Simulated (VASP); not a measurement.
# SiC (F-43m) in VASP: dielectric tensor with r2SCAN

Aim: the dielectric tensor of SiC with r2SCAN.

All numbers are computed with VASP 6.6.1; they aren't measurements. Logs are shortened: lines on timing, memory, paths and dates and some standing lists are left out, and cuts for length are marked.

## Step 1: The cell of the first run

The structure is cubic, space group F-43m (No. 216). The conventional cell has a = 4.356 Å, b = 4.356 Å, c = 4.356 Å, α = 90.00°, β = 90.00°, γ = 90.00°. Within 2.5 Å of Si (site symmetry -43m) lie 4 C at 1.89 Å. Within 2.5 Å of C (site symmetry -43m) lie 4 Si at 1.89 Å.

## Step 2: Dielectric tensor, r2SCAN

Contents of INCAR:

```
PREC = Accurate
ENCUT = 520
EDIFF = 1E-8
ISMEAR = 0
SIGMA = 0.01
LREAL = F
LASPH = T
NELM = 80
ALGO = Normal
ISIF = 2
LWAVE = F
LCHARG = F
METAGGA = R2SCAN
LMIXTAU = T
LCALCEPS = T
```

Contents of KPOINTS:

```
Automatic mesh
0
Gamma
  8 8 8
```

Contents of POSCAR:

```
SiC
1.0
    0.0000000000      2.1780523469      2.1780523469
    2.1780523469      0.0000000000      2.1780523469
    2.1780523469      2.1780523469      0.0000000000
Si C
1 1
Direct
    0.0000000000      0.0000000000      0.0000000000
    0.2500000000      0.2500000000      0.2500000000
```

Potentials or basis: VASP PAW PBE potentials, release 64 (Si, C).

The run is started by

```sh
$ cat potpaw_PBE.64/Si/POTCAR potpaw_PBE.64/C/POTCAR > POTCAR
$ mpirun -np 1 vasp_std > vasp.out
```

OUTCAR:

```text
PREC = Accurate
   ENCUT = 520
   EDIFF = 1E-8
   ISMEAR = 0
   LREAL = F
   LASPH = T
   NELM = 80
   ISIF = 2
   METAGGA = R2SCAN

 ion  position               nearest neighbor table
   1  0.000  0.000  0.000-   2 1.89   2 1.89   2 1.89   2 1.89
   2  0.250  0.250  0.250-   1 1.89   1 1.89   1 1.89   1 1.89

  LATTYP: Found a face centered cubic cell.
 ALAT       =     4.3561046938

  Lattice vectors:

 A1 = (   0.0000000000,   2.1780523469,   2.1780523469)
 A2 = (   2.1780523469,   0.0000000000,   2.1780523469)
 A3 = (   2.1780523469,   2.1780523469,   0.0000000000)

Analysis of symmetry for initial positions (statically):
=====================================================================
 Subroutine PRICEL returns:
 Original cell was already a primitive cell.

 Routine SETGRP: Setting up the symmetry group for a
 face centered cubic supercell.

 Subroutine GETGRP returns: Found 24 space group operations
 (whereof 24 operations were pure point group operations)
 out of a pool of 48 trial point group operations.

The static configuration has the point symmetry T_d .

Analysis of symmetry for dynamics (positions and initial velocities):
=====================================================================
 Subroutine PRICEL returns:
 Original cell was already a primitive cell.

 Routine SETGRP: Setting up the symmetry group for a
 face centered cubic supercell.

 Subroutine GETGRP returns: Found 24 space group operations
 (whereof 24 operations were pure point group operations)
 out of a pool of 48 trial point group operations.

The dynamic configuration has the point symmetry T_d .

 Subroutine INISYM returns: Found 24 space group operations
 (whereof 24 operations are pure point group operations),
 and found     1 'primitive' translations

----------------------------------------------------------------------------------------

                                     Primitive cell

  volume of cell :      20.6650

  direct lattice vectors                    reciprocal lattice vectors
     0.000000000  2.178052347  2.178052347    -0.229562894  0.229562894  0.229562894
     2.178052347  0.000000000  2.178052347     0.229562894 -0.229562894  0.229562894
     2.178052347  2.178052347  0.000000000     0.229562894  0.229562894 -0.229562894

  length of vectors
     3.080231169  3.080231169  3.080231169     0.397614596  0.397614596  0.397614596

  position of ions in fractional coordinates (direct lattice)
     0.000000000  0.000000000  0.000000000
     0.250000000  0.250000000  0.250000000

  ion indices of the primitive-cell ions
   primitive index   ion index
                 1           1
                 2           2

----------------------------------------------------------------------------------------

 KPOINTS: Automatic mesh

Automatic generation of k-mesh.
 Grid dimensions read from file:
 generate k-points for:    8    8    8

 Generating k-lattice:

  Cartesian coordinates                     Fractional coordinates (reciprocal lattice)
    -0.028695362  0.028695362  0.028695362     0.125000000  0.000000000  0.000000000
     0.028695362 -0.028695362  0.028695362     0.000000000  0.125000000  0.000000000
     0.028695362  0.028695362 -0.028695362     0.000000000  0.000000000  0.125000000

  Length of vectors
     0.049701824  0.049701824  0.049701824

  Shift w.r.t. Gamma in fractional coordinates (k-lattice)
     0.000000000  0.000000000  0.000000000

 Subroutine IBZKPT returns following result:
 ===========================================

 Found     29 irreducible k-points:

 Following reciprocal coordinates:
            Coordinates               Weight
  0.000000  0.000000  0.000000      1.000000
  0.125000  0.000000  0.000000      8.000000
  0.250000  0.000000  0.000000      8.000000
  0.375000  0.000000  0.000000      8.000000
  0.500000  0.000000  0.000000      4.000000
  0.125000  0.125000  0.000000      6.000000
[... 16 lines left out ...]
  0.500000  0.250000  0.125000     48.000000
 -0.375000  0.250000  0.125000     24.000000
 [... further k-points ...]
   k-points           NKPTS =     29   k-points in BZ     NKDIM =     29   number of bands    NBANDS=      8
   number of dos      NEDOS =    301   number of ions     NIONS =      2
   total plane-waves  NPLWV =  13824
   dimension x,y,z NGX =    24 NGY =   24 NGZ =   24
   dimension x,y,z NGXF=    48 NGYF=   48 NGZF=   48
   ions per type =               1   1
   NGX,Y,Z   is equivalent  to a cutoff of  12.95, 12.95, 12.95 a.u.
   NGXF,Y,Z  is equivalent  to a cutoff of  25.91, 25.91, 25.91 a.u.
 SYSTEM =  unknown system
   PREC   = accura    normal or accurate (medium, high low for compatibility)
   ISTART =      0    job   : 0-new  1-cont  2-samecut
   ICHARG =      2    charge: 1-file 2-atom 10-const
   ISPIN  =      1    spin polarized calculation?
   LNONCOLLINEAR =      F non collinear calculations
   LSORBIT =      F    spin-orbit coupling
   LASPH  =      T    aspherical Exc in radial PAW
   ENCUT  =  520.0 eV  38.22 Ry    6.18 a.u.   5.73  5.73  5.73*2*pi/ulx,y,z
   NELM   =     80;   NELMIN=  2; NELMDL= -5     # of ELM steps
   EDIFF  = 0.1E-07   stopping-criterion for ELM
   LREAL  =      F    real-space projection
   EDIFFG = 0.1E-06   stopping-criterion for IOM
   NSW    =      0    number of steps for IOM
   IBRION =     -1    ionic relax: 0-MD 1-quasi-New 2-CG
   NFREE  =      0    steps in history (QN), initial steepest desc. (CG)
   ISIF   =      2    stress and relaxation
   ISYM   =      2    0-nonsym 1-usesym 2-fastsym
   POTIM  = 0.5000    time-step for ionic-motion
   TEBEG  =    0.0;   TEEND  =   0.0 temperature during run
   PSTRESS=    0.0 pullay stress
   NELECT =       8.0000    total number of electrons
   NUPDOWN=      -1.0000    fix difference up-down
   EMIN   =  10.00;   EMAX   =-10.00  energy-range for DOS
   EFERMI =   0.00;   METHOD = LEGACY
   ISMEAR =     0;   SIGMA  =   0.01  broadening in eV -4-tet -1-fermi 0-gaus
   EFERMI_NEDOS =   21; number of points for ismear=-14 and -15
   IALGO  =     38    algorithm
   IMIX   =      4    mixing-type and parameters
     AMIX     =   0.40;   BMIX     =  1.00
     AMIX_MAG =   1.60;   BMIX_MAG =  1.00
  volume/ion in A,a.u.               =      10.33        69.73
  Fermi-wavevector in a.u.,A,eV,Ry     =   1.193145  2.254717 19.369182  1.423595
  Thomas-Fermi vector in A             =   2.329166
   LORBIT       =      0    0 simple, 1 ext, 2 COOP (PROOUT), +10 PAW based schemes
   METAGGA = R2SCAN    functional components
   LHFCALC =     F    Hartree Fock is set to
   AEXX    =    0.0000 exact exchange contribution
   IVDW    =     0    specifies the selected vdW correction
   LEPSILON=     F    determine dielectric tensor
   LRPA    =     F    only Hartree local field effects (RPA)
   LRPA       =     F
 non-spin polarized calculation
 Gauss-broadening in eV      SIGMA  =   0.01
  energy-cutoff  :      520.00
  volume of cell :       20.66
 maximum number of plane-waves:       568
   NGX = 11   NGY = 11   NGZ = 11

 number of electron       8.0000001 magnetization

 Free energy of the ion-electron system (eV)
  ---------------------------------------------------
  ext. energy  EPLUGINS =         0.00000000
  ---------------------------------------------------
  free energy    TOTEN  =       -19.32612049 eV

  energy without entropy =      -19.32612049  energy(sigma->0) =      -19.32612049

 E-fermi :   8.0505     XC(G=0): -11.9400

 val. band max:        7.9978379929   @ k =   0.0000   0.0000   0.0000
 cond. band min:   10000.0000000000   @ k =   0.0000   0.0000   0.0000
 fundamental gap:   9992.0021620071
 Fermi energy:         8.0504568607

 k-point     1 :       0.0000    0.0000    0.0000
  band No.  band energies     occupation
      1      -8.1926      2.00000
      2       7.9975      2.00000
      3       7.9977      2.00000
      4       7.9978      2.00000
      5   10000.0000      0.00000
      6   10000.0000      0.00000
      7   10000.0000      0.00000
      8   10000.0000      0.00000

 k-point     2 :       0.1250    0.0000    0.0000
  band No.  band energies     occupation
      1      -7.8767      2.00000
      2       6.4531      2.00000
      3       7.7873      2.00000
      4       7.7875      2.00000
      5   10000.0000      0.00000
      6   10000.0000      0.00000
      7   10000.0000      0.00000
      8   10000.0000      0.00000

 k-point     3 :       0.2500    0.0000    0.0000
  band No.  band energies     occupation
      1      -6.9556      2.00000
      2       3.5255      2.00000
      3       7.3617      2.00000
      4       7.3620      2.00000
      5   10000.0000      0.00000
      6   10000.0000      0.00000
      7   10000.0000      0.00000
      8   10000.0000      0.00000

 k-point     4 :       0.3750    0.0000    0.0000
  band No.  band energies     occupation
      1      -5.5698      2.00000
      2       0.6903      2.00000
      3       7.0164      2.00000
      4       7.0167      2.00000
      5   10000.0000      0.00000
      6   10000.0000      0.00000
      7   10000.0000      0.00000
      8   10000.0000      0.00000

 k-point     5 :       0.5000    0.0000    0.0000
  band No.  band energies     occupation
      1      -4.5630      2.00000
      2      -0.8284      2.00000
      3       6.8905      2.00000
      4       6.8908      2.00000
      5   10000.0000      0.00000
      6   10000.0000      0.00000
      7   10000.0000      0.00000
      8   10000.0000      0.00000
[... 177 lines left out ...]
 k-point    22 :       0.3750    0.2500    0.1250
  band No.  band energies     occupation
      1      -6.1567      2.00000
      2       3.3053      2.00000
      3       5.0375      2.00000
      4       6.6689      2.00000
      5   10000.0000      0.00000
      6   10000.0000      0.00000
      7   10000.0000      0.00000
      8   10000.0000      0.00000

 k-point    23 :       0.5000    0.2500    0.1250
  band No.  band energies     occupation
      1      -4.8314      2.00000
      2       1.2207      2.00000
      3       4.2668      2.00000
      4       5.9993      2.00000
      5   10000.0000      0.00000
      6   10000.0000      0.00000
      7   10000.0000      0.00000
      8   10000.0000      0.00000

 k-point    24 :      -0.3750    0.2500    0.1250
  band No.  band energies     occupation
      1      -3.9021      2.00000
      2      -0.0925      2.00000
      3       4.1468      2.00000
      4       5.6511      2.00000
      5   10000.0000      0.00000
      6   10000.0000      0.00000
      7   10000.0000      0.00000
      8   10000.0000      0.00000

 [... further k-points ...]

------------------------ aborting loop because EDIFF is reached ----------------------------------------

            Ionic dipole moment: p[ion]=(     4.35610     4.35610     4.35610 ) |e| Angst

 Total electronic dipole moment: p[elc]=(     0.00272     0.00272     0.00899 ) |e| Angst

 MACROSCOPIC STATIC DIELECTRIC TENSOR (including local field effects)
 ------------------------------------------------------
           6.488539    -0.000000    -0.000000
          -0.000000     6.488539    -0.000000
          -0.000000    -0.000000     6.488539
 ------------------------------------------------------

 PIEZOELECTRIC TENSOR (including local field effects) (e Angst)
          XX          YY          ZZ          XY          YZ          ZX
  --------------------------------------------------------------------------------
  x    -0.00000    -0.00000    -0.00000     0.00000    -1.25240     0.00000
  y    -0.00000     0.00000    -0.00000     0.00000     0.00000    -1.25240
  z     0.00000     0.00000    -0.00000    -1.25240     0.00000    -0.00000

 PIEZOELECTRIC TENSOR (including local field effects) (C/m^2)
          XX          YY          ZZ          XY          YZ          ZX
  --------------------------------------------------------------------------------
  x    -0.00000    -0.00000    -0.00000     0.00000    -0.97100     0.00000
  y    -0.00000     0.00000    -0.00000     0.00000     0.00000    -0.97100
  z     0.00000     0.00000    -0.00000    -0.97100     0.00000    -0.00000

 BORN EFFECTIVE CHARGES (including local field effects) (in |e|, cummulative output)
 ---------------------------------------------------------------------------------
 ion    1
    1     2.69594     0.00000    -0.00000
    2    -0.00000     2.69594     0.00000
    3     0.00000    -0.00000     2.69594
 ion    2
    1    -2.69594     0.00000     0.00000
    2    -0.00000    -2.69594    -0.00000
    3     0.00000     0.00000    -2.69594

  FORCE on cell =-STRESS in cart. coord.  units (eV):
  Direction    XX          YY          ZZ          XY          YZ          ZX
  --------------------------------------------------------------------------------------
  -------------------------------------------------------------------------------------
  Total       -0.0186109     -0.0186109     -0.0186109      0.0000000      0.0000000      0.0000000
  in kB       -1.4429190     -1.4429190     -1.4429190      0.0000000      0.0000000      0.0000000
  external PRESSURE =      -1.4429190 kB  Pullay stress =       0.0000000 kB

 VOLUME and BASIS-vectors are now :
 -----------------------------------------------------------------------------
  energy-cutoff  :      520.00
  volume of cell :       20.66
      direct lattice vectors                 reciprocal lattice vectors
     0.000000000  2.178052347  2.178052347    -0.229562894  0.229562894  0.229562894
     2.178052347  0.000000000  2.178052347     0.229562894 -0.229562894  0.229562894
     2.178052347  2.178052347  0.000000000     0.229562894  0.229562894 -0.229562894

 POSITION                                       TOTAL-FORCE (eV/Angst)
 -----------------------------------------------------------------------------------
      0.00000      0.00000      0.00000         0.000000     -0.000000      0.000000
      1.08903      1.08903      1.08903        -0.000000      0.000000     -0.000000
 -----------------------------------------------------------------------------------
    total drift:                               -0.000001     -0.000001     -0.000001

  FREE ENERGIE OF THE ION-ELECTRON SYSTEM (eV)
  ---------------------------------------------------
  free  energy   TOTEN  =       -19.3261204889 eV

  energy  without entropy=      -19.3261204889  energy(sigma->0) =      -19.32612049
```

Wall time 10 min (1 thread of Intel Xeon Platinum 8488C (Sapphire Rapids), shared host); peak memory 0.24 GiB.

What came out:

* Band gap on the k mesh: 1.72 eV, indirect (least direct gap 5.06 eV)
* Electronic dielectric tensor (diagonal): 6.49
* Born charges (mean of the diagonal): Si +2.70; C -2.70 e

Electronic dielectric tensor:
```
6.49 0.00 0.00
0.00 6.49 0.00
0.00 0.00 6.49
```

Born effective charge tensors (e):
atom 1, Si
```
2.70 0.00 0.00
0.00 2.70 0.00
0.00 0.00 2.70
```
atom 2, C
```
-2.70  0.00  0.00
 0.00 -2.70  0.00
 0.00  0.00 -2.70
```

Dipole moments of the cell (e·Å, modulo the quantum; the electronic one includes what the last applied field induces): ionic 4.356, 4.356, 4.356; electronic 0.003, 0.003, 0.009

Caveat: the PAW data sets were made with another functional, which shifts forces and pressure a little. r2SCAN opens gaps a little over a GGA but as a rule still falls short of measured ones.

Where the log of VASP gives a gap of about 10000 eV, its empty bands hold a placeholder energy. The results here don't use that gap.

Follow-up:

The output of the VASP run above holds a warning:

```
One or more components of EFIELD_PEAD are too large for comfort. In
all probability, you are too near to the onset of Zener tunneling.
Possible SOLUTIONS:
) Choose a smaller electric field.
) Use a less dense grid of k-points.
```

The finite field is too strong for this gap and k mesh. Near the onset of Zener tunnelling the polarised state is no longer stable, and the response needn't be linear. A weaker field also needs a tight EDIFF, as the signal shrinks with it.

The run was repeated with this line in the INCAR, and nothing else changed:

```
EFIELD_PEAD = 0.002 0.002 0.002
```

The warning no longer appears.

|  | first run | second run |
| --- | --- | --- |
| electronic dielectric constant, mean of the diagonal | 6.49 | 6.64 |
| largest Born charge in size, mean of the diagonal (e) | 2.70 | 2.76 |

With the change the largest Born charge rises by 0.06 e and the dielectric constant rises by 0.15 (2.3 %). The weaker field's signal is nearer the noise of the electronic convergence, so the difference is a guide to the uncertainty rather than a correction.

Both runs used VASP 6.6.1, the later one in a build with local bug fixes that don't change this comparison. The second took 288 s on one core of an Intel Xeon 6975P-C, on a shared host.
